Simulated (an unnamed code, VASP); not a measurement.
## Cross-check of GaSb between VASP and the unnamed code

One calculation is typed for both programs; each brings its own data sets. How far apart do they land? The cell is taken from a series of runs on this material, whose earlier steps may have relaxed, scaled, displaced or heated it; both programs get it as it stands.

Calculated with the unnamed code; plane waves, with VASP 6.6.1 beside it; G0W0 gap at r2SCAN, DFT+U.

## (1) Set-up

It takes space group F-43m (No. 216, cubic). Conventional cell: a = 6.118 Å, b = 6.118 Å, c = 6.118 Å, α = 90.00°, β = 90.00°, γ = 90.00°. Nearest to Ga lie 4 Sb at 2.65 Å. Nearest to Sb lie 4 Ga at 2.65 Å. Farther neighbours are not listed.

## (2) VASP: G0W0 gap, r2SCAN, DFT+U

Quasiparticle shifts depend on high empty states and on the cores, so they are the hardest test of two PAW sets.

Lines of VASP's logs that name or quote its potential files are left out.

The run reads the wave functions of an earlier VASP run, which isn't shown here.

INCAR reads:

```
SYSTEM = GaSb
PREC = Accurate
ENCUT = 430
ISMEAR = 0
SIGMA = 0.01
LREAL = .FALSE.
METAGGA = R2SCAN
LASPH = .TRUE.
NBANDS = 256
ALGO = EVGW0
NELMGW = 1
ENCUTGW = 150
NOMEGA = 64
PRECFOCK = Fast
NBANDSGW = 24
LWAVE = .FALSE.
LCHARG = .FALSE.
```

POSCAR reads:

```
GaSb
1.0
    0.0000000000      3.0590000000      3.0590000000
    3.0590000000      0.0000000000      3.0590000000
    3.0590000000      3.0590000000      0.0000000000
Ga Sb
1 1
Direct
    0.0000000000      0.0000000000      0.0000000000
    0.2500000000      0.2500000000      0.2500000000
```

KPOINTS reads:

```
Automatic mesh
0
Gamma
6 6 6
0 0 0
```

PAW data sets: Ga_d_GW and Sb_d_GW (PBE family, release 64).

Run with:

```console
$ mpirun -np 8 vasp_std
```

Numbers of over 12 decimals in the logs are rounded to 6 here.

What it wrote:

```text
[banner, memory and clock lines left out]
running    8 mpi-ranks, on    1 nodes
 distrk:  each k-point on    8 cores,    1 groups
 distr:  one band on    1 cores,    8 groups

 POSCAR found type information on POSCAR GaSb
 POSCAR found :  2 types and       2 ions
|                                                                             |
|           W    W    AA    RRRRR   N    N  II  N    N   GGGG   !!!           |
|           W    W   A  A   R    R  NN   N  II  NN   N  G    G  !!!           |
|           W    W  A    A  R    R  N N  N  II  N N  N  G       !!!           |
|           W WW W  AAAAAA  RRRRR   N  N N  II  N  N N  G  GGG   !            |
|           WW  WW  A    A  R   R   N   NN  II  N   NN  G    G                |
|           W    W  A    A  R    R  N    N  II  N    N   GGGG   !!!           |
|                                                                             |
|     For optimal performance we recommend to set                             |
|       NCORE = 2 up to number-of-cores-per-socket                            |
|     NCORE specifies how many cores store one orbital (NPAR=cpu/NCORE).      |
|     This setting can greatly improve the performance of VASP for DFT.       |
|     The default, NCORE=1 might be grossly inefficient on modern             |
|     multi-core architectures or massively parallel machines. Do your [...]  |
|     Unfortunately you need to use the default for GW and RPA                |
|     calculations (for HF NCORE is supported but not extensively tested      |
|     yet).                                                                   |
|                                                                             |

|                                                                             |
|               ----> ADVICE to this user running VASP <----                  |
|                                                                             |
|     You enforced a specific xc type in the INCAR file but a different       |
|     [... a line on the potential file left out ...]
|     I HOPE YOU KNOW WHAT YOU ARE DOING!                                     |
|                                                                             |

|                                                                             |
|           W    W    AA    RRRRR   N    N  II  N    N   GGGG   !!!           |
|           W    W   A  A   R    R  NN   N  II  NN   N  G    G  !!!           |
|           W    W  A    A  R    R  N N  N  II  N N  N  G       !!!           |
|           W WW W  AAAAAA  RRRRR   N  N N  II  N  N N  G  GGG   !            |
|           WW  WW  A    A  R   R   N   NN  II  N   NN  G    G                |
|           W    W  A    A  R    R  N    N  II  N    N   GGGG   !!!           |
|                                                                             |
|     The default for ENCUTGWSOFT is different in this version of VASP.       |
|     please manually set ENCUTGWSOFT =150 in the INCAR file.                 |
|                                                                             |

 LDA part: xc-table for (None), standard interpolation
 found WAVECAR, reading the header
 POSCAR, INCAR and KPOINTS ok, starting setup
 FFT: planning ... GRIDC
 FFT: planning ... GRID_SOFT
 FFT: planning ... GRID
 reading WAVECAR
 the WAVECAR file was read successfully
 initial charge from wavefunction

 The Fermi energy was updated, please check that it is located mid-gap
 values below the HOMO (VB) or above the LUMO (CB) will cause erroneous energies
 E-fermi :   3.7625

 calculate exact exchange contribution
 the WAVEDER file was read successfully
energies w=
    0.000    0.000    0.328    0.000    0.656    0.000    0.982    0.000
    1.306    0.000    1.627    0.000    1.944    0.000    2.258    0.000
    2.568    0.000    2.874    0.000    3.175    0.000    3.472    0.000
    3.765    0.000    4.054    0.000    4.340    0.000    4.622    0.000
    4.901    0.000    5.178    0.000    5.453    0.000    5.726    0.000
    5.999    0.000    6.271    0.000    6.543    0.000    6.817    0.000
    7.092    0.000    7.370    0.000    7.651    0.000    7.936    0.000
    8.226    0.000    8.522    0.000    8.825    0.000    9.137    0.000
    9.457    0.000    9.790    0.000   10.135    0.000   10.494    0.000
   10.869    0.000   11.264    0.000   11.680    0.000   12.121    0.000
   12.590    0.000   13.092    0.000   13.631    0.000   14.214    0.000
   14.847    0.000   15.539    0.000   16.302    0.000   17.146    0.000
   18.090    0.000   19.153    0.000   20.361    0.000   21.747    0.000
   23.358    0.000   25.253    0.000   27.517    0.000   30.269    0.000
   33.686    0.000   38.042    0.000   43.777    0.000   51.664    0.000
   63.170    0.000   81.492    0.000  115.143    0.000  196.905    0.000
 responsefunction array rank=     264
 LDA part: xc-table for (None), standard interpolation

 allocating   8 responsefunctions rank=   264
 shmem allocating  64 responsefunctions rank=   264
 response function shared by NCSHMEM nodes    1
 Doing            8  frequencies on each core in blocks of           64
NQ=   1    0.0000    0.0000    0.0000,
|.........|.........|.........|.........|.........|.........|.........|.........
 performed       1660000 updates of chi_q(r,r)
 total number of BLAS operations        890.96 Gflops
NQ=   2    0.1667    0.0000    0.0000,
|.........|.........|.........|.........|.........|.........|.........|.........
 performed       4155000 updates of chi_q(r,r)
 total number of BLAS operations       2021.94 Gflops
NQ=   3    0.3333    0.0000    0.0000,
|.........|.........|.........|.........|.........|.........|.........|.........
 performed       6650000 updates of chi_q(r,r)
 total number of BLAS operations       3096.61 Gflops
NQ=   4    0.5000    0.0000    0.0000,
|.........|.........|.........|.........|.........|.........|.........|.........
 performed       8850000 updates of chi_q(r,r)
 total number of BLAS operations       4127.76 Gflops
NQ=   5    0.1667    0.1667    0.0000,
|.........|.........|.........|.........|.........|.........|.........|.........
 performed      11345000 updates of chi_q(r,r)
 total number of BLAS operations       5297.07 Gflops
NQ=   6    0.3333    0.1667    0.0000,
|.........|.........|.........|.........|.........|.........|.........|.........
 performed      14897000 updates of chi_q(r,r)
 total number of BLAS operations       6893.43 Gflops
NQ=   7    0.5000    0.1667    0.0000,
|.........|.........|.........|.........|.........|.........|.........|.........
 performed      18449000 updates of chi_q(r,r)
 total number of BLAS operations       8544.13 Gflops
NQ=   8   -0.3333    0.1667    0.0000,
|.........|.........|.........|.........|.........|.........|.........|.........
 performed      22001000 updates of chi_q(r,r)
 total number of BLAS operations      10236.18 Gflops
NQ=   9   -0.1667    0.1667    0.0000,
|.........|.........|.........|.........|.........|.........|.........|.........
 performed      25160000 updates of chi_q(r,r)
 total number of BLAS operations      11643.89 Gflops
NQ=  10    0.3333    0.3333    0.0000,
|.........|.........|.........|.........|.........|.........|.........|.........
 performed      27655000 updates of chi_q(r,r)
 total number of BLAS operations      12774.87 Gflops
NQ=  11    0.5000    0.3333    0.0000,
|.........|.........|.........|.........|.........|.........|.........|.........
 performed      31207000 updates of chi_q(r,r)
 total number of BLAS operations      14344.40 Gflops
NQ=  12   -0.3333    0.3333    0.0000,
|.........|.........|.........|.........|.........|.........|.........|.........
 performed      34366000 updates of chi_q(r,r)
 total number of BLAS operations      15752.11 Gflops
NQ=  13    0.5000    0.5000    0.0000,
|.........|.........|.........|.........|.........|.........|.........|.........
 performed      36394000 updates of chi_q(r,r)
 total number of BLAS operations      16610.72 Gflops
NQ=  14    0.5000    0.3333    0.1667,
|.........|.........|.........|.........|.........|.........|.........|.........
 performed      40315000 updates of chi_q(r,r)
 total number of BLAS operations      18372.73 Gflops
NQ=  15   -0.3333    0.3333    0.1667,
|.........|.........|.........|.........|.........|.........|.........|.........
 performed      44039000 updates of chi_q(r,r)
 total number of BLAS operations      20060.54 Gflops
NQ=  16   -0.3333    0.5000    0.1667,
|.........|.........|.........|.........|.........|.........|.........|.........
 performed      47210000 updates of chi_q(r,r)
 total number of BLAS operations      21497.78 Gflops
 resolving degeneracies of screened two electron integrals

 calculate QP shifts <psi_nk| G(iteration)W_0 |psi_nk>: iteration 1
 entering main loop
```

Hardware: 8 MPI ranks of Intel Xeon 6975P-C (Granite Rapids), shared host.

From OUTCAR (step 2):

```text
ion  position               nearest neighbor table
   1  0.000  0.000  0.000-   2 2.65   2 2.65   2 2.65   2 2.65
   2  0.250  0.250  0.250-   1 2.65   1 2.65   1 2.65   1 2.65

  LATTYP: Found a face centered cubic cell.
 ALAT       =     6.1180000000

 Subroutine GETGRP returns: Found 24 space group operations
 (whereof 24 operations were pure point group operations)

The static configuration has the point symmetry T_d .

 Found     16 irreducible k-points:

   k-points           NKPTS =     16   k-points in BZ     NKDIM =    216   number of bands    NBANDS=    256

   dimension x,y,z NGX =    30 NGY =   30 NGZ =   30
   dimension x,y,z NGXF=    60 NGYF=   60 NGZF=   60

   ENCUT  =  430.0 eV  31.60 Ry    5.62 a.u.   7.31  7.31  7.31*2*pi/ulx,y,z

   NELECT =      28.0000    total number of electrons

  energy-cutoff  :      430.00
  volume of cell :       57.25
      direct lattice vectors                 reciprocal lattice vectors
     0.000000000  3.059000000  3.059000000    -0.163452109  0.163452109  0.163452109
     3.059000000  0.000000000  3.059000000     0.163452109 -0.163452109  0.163452109
     3.059000000  3.059000000  0.000000000     0.163452109  0.163452109 -0.163452109

 k-points in reciprocal lattice and weights: Automatic mesh
   0.00000000  0.00000000  0.00000000       0.005
   0.16666667  0.00000000  0.00000000       0.037
   0.33333333  0.00000000  0.00000000       0.037
   0.50000000  0.00000000  0.00000000       0.019
   0.16666667  0.16666667  0.00000000       0.028
   0.33333333  0.16666667  0.00000000       0.111
   0.50000000  0.16666667  0.00000000       0.111
  -0.33333333  0.16666667  0.00000000       0.111
  -0.16666667  0.16666667  0.00000000       0.056
[...]
-0.33333333  0.33333333  0.16666667       0.111
  -0.33333333  0.50000000  0.16666667       0.056

 E-fermi :   3.7625

 QP shifts <psi_nk| G(iteration)W_0 |psi_nk>: iteration 1
 for sc-GW calculations column KS-energies equals QP-energies in previous step
 and V_xc(KS)=  KS-energies - (<T + V_ion + V_H > + <T+V_H+V_ion>^1  + <V_x>^1)
 k-point   1 :       0.0000    0.0000    0.0000
  band No.  KS-energies  QP-energies   sigma(KS)   V_xc(KS)     V^pw_x(r,r')   Z            occupation Imag(sigma)
    ...
     11      -8.2729      -8.3998     -11.8552     -11.6610     -17.2691       0.6535       2.0000       0.9285
     12       3.3763       3.2464     -12.3120     -12.1440     -12.8488       0.7725       2.0000       0.0780
     13       3.3763       3.2464     -12.3120     -12.1440     -12.8488       0.7725       2.0000       0.0780
     14       3.3763       3.2464     -12.3120     -12.1440     -12.8488       0.7725       2.0000       0.0780
     15       4.1487       4.3190     -11.6328     -11.8517      -7.9326       0.7776       0.0000      -0.0236
     16       6.5909       6.6546      -9.7734      -9.8570      -5.7288       0.7622       0.0000      -0.1032
     17       6.5909       6.6546      -9.7734      -9.8570      -5.7288       0.7622       0.0000      -0.1032
     18       6.5909       6.6546      -9.7734      -9.8570      -5.7288       0.7622       0.0000      -0.1032
    ...

 k-point   2 :       0.1667    0.0000    0.0000
  band No.  KS-energies  QP-energies   sigma(KS)   V_xc(KS)     V^pw_x(r,r')   Z            occupation Imag(sigma)
    ...
     11      -7.9855      -8.1222     -11.9328     -11.7258     -17.2177       0.6601       2.0000       0.9053
     12       0.8501       0.6213     -11.9259     -11.6201     -13.0802       0.7482       2.0000       0.1319
     13       3.0217       2.8234     -12.1065     -11.8484     -12.7264       0.7686       2.0000       0.0795
     14       3.0217       2.8234     -12.1065     -11.8484     -12.7264       0.7686       2.0000       0.0795
     15       4.9210       5.0651     -10.6492     -10.8355      -6.9794       0.7737       0.0000      -0.0571
     16       7.1064       7.2144      -9.9277     -10.0702      -5.7315       0.7580       0.0000      -0.1148
     17       7.1064       7.2144      -9.9277     -10.0702      -5.7315       0.7580       0.0000      -0.1148
     18       7.8544       7.9091     -10.4150     -10.4871      -6.0406       0.7599       0.0000      -0.1215
    ...

 k-point   3 :       0.3333    0.0000    0.0000
  band No.  KS-energies  QP-energies   sigma(KS)   V_xc(KS)     V^pw_x(r,r')   Z            occupation Imag(sigma)
    ...
     11      -7.2212      -7.3732     -12.1930     -11.9683     -17.1292       0.6762       2.0000       0.8351
     12      -1.6983      -1.9859     -11.4976     -11.0996     -14.0070       0.7226       2.0000       0.2866
     13       2.5168       2.2433     -11.9534     -11.5944     -12.7715       0.7621       2.0000       0.0854
     14       2.5168       2.2433     -11.9534     -11.5944     -12.7715       0.7621       2.0000       0.0854
     15       4.4672       4.5965     -10.2286     -10.3947      -6.6629       0.7781       0.0000      -0.0588
     16       7.4913       7.6618      -9.6266      -9.8516      -5.3234       0.7577       0.0000      -0.1280
     17       7.4913       7.6618      -9.6266      -9.8516      -5.3234       0.7577       0.0000      -0.1280
     18      10.4449      10.3319      -9.3810      -9.2305      -4.2193       0.7512       0.0000      -0.2710
    ...

 k-point   4 :       0.5000    0.0000    0.0000
  band No.  KS-energies  QP-energies   sigma(KS)   V_xc(KS)     V^pw_x(r,r')   Z            occupation Imag(sigma)
    ...
     11      -6.6261      -6.7777     -12.5157     -12.2953     -17.1664       0.6879       2.0000       0.7710
     12      -2.9137      -3.2215     -11.1142     -10.6823     -14.2475       0.7126       2.0000       0.4033
     13       2.3193       2.0193     -11.9187     -11.5243     -12.8219       0.7607       2.0000       0.0881
     14       2.3193       2.0193     -11.9187     -11.5243     -12.8219       0.7607       2.0000       0.0881
     15       4.2609       4.3944     -10.1943     -10.3656      -6.6849       0.7795       0.0000      -0.0571
     16       7.4335       7.6259      -9.3955      -9.6485      -5.1356       0.7603       0.0000      -0.1274
     17       7.4335       7.6259      -9.3955      -9.6485      -5.1356       0.7603       0.0000      -0.1274
     18      10.4544      10.1169      -7.2666      -6.8239      -2.3290       0.7623       0.0000      -0.2632
    ...

[... 4 further parts left out ...]
```

The PAW data sets were made with PBE, which is usual practice but a small mismatch for other functionals.

## Rerun on a finer frequency grid

One setting of VASP's run of step 2 needs a second look, although the log doesn't warn of it: the frequency grid. With NOMEGA = 64 and the range left to VASP, the grid reaches 197 eV, and near 10 eV its points lie 0.35 eV apart. A coarse grid also brings a wide broadening, because the default CSHIFT goes as OMEGAMAX/NOMEGA, and that shifts the quasiparticle levels.

The rerun takes more frequencies, sets the end of the grid's dense part (OMEGAMAX), and fixes CSHIFT so that grid and broadening can be tested one at a time. After a fresh ground state and empty bands, the GW step runs with these changes:

```diff
-NOMEGA = 64
+NOMEGA = 384
+MAXMEM = 1400
+OMEGAMAX = 30
+CSHIFT = 0.2
```

MAXMEM only caps each rank's memory. Started by `mpirun -np 16 vasp_std`, it gives these band edges in OUTCAR:

```text
 k-point   1 :       0.0000    0.0000    0.0000
  band No.  KS-energies  QP-energies   sigma(KS)   V_xc(KS)     V^pw_x(r,r')   Z            occupation Imag(sigma)
    ...
     14       3.3763       3.2515     -12.3066     -12.1440     -12.8488       0.7668       2.0000       0.0052
     15       4.1487       4.2918     -11.6663     -11.8517      -7.9326       0.7720       0.0000      -0.0627
```

All runs of the test:

| run | NOMEGA | OMEGAMAX (eV) | CSHIFT (eV) | spacing near 10 eV (eV) | gap (eV) |
| --- | --- | --- | --- | --- | --- |
| first run | 64 | default | default | 0.35 | 1.073 |
| the same again | 64 | default | default | 0.35 | 1.073 |
| test | 192 | 30 | 0.4 | 0.30 | 1.060 |
| test | 192 | 30 | 0.2 | 0.30 | 1.041 |
| rerun | 384 | 30 | 0.2 | 0.15 | 1.040 |

Doubling the grid from 192 to 384 points moves the gap by 1 meV. Halving the broadening from 0.4 to 0.2 eV moves it by 19 meV. The rerun is thus converged in the frequency integration to about 0.02 eV. The first run was on 8 MPI ranks of Intel Xeon 6975P-C (Granite Rapids), shared host. The new runs used another build of VASP 6.6.1, on 16 MPI ranks of AMD EPYC (Zen 4) in a virtual machine, shared host.

The quasiparticle gap on this mesh is 1.04 eV, not 1.07 eV: the first grid put it 0.03 eV (3 %) too high. Any other number that rests on VASP's first quasiparticle levels is still that of the coarse grid. Convergence in the bands, the response cutoff and the k mesh is a separate matter, which this test doesn't settle.

(Part 1 of 2 ends here.)

[Lines on the potential files, build, host, timing and source positions are cut from VASP's logs without a mark.]

[Logs are printed without paths, hosts, clocks, repeated set-up lines and the standing remarks that a program may print on its own settings, such as how far it seeks lower states.]

[Hosts, paths, dates, database ids (printed as entryN), source tags and the programs' standing remarks are cut or masked in the printed files.]
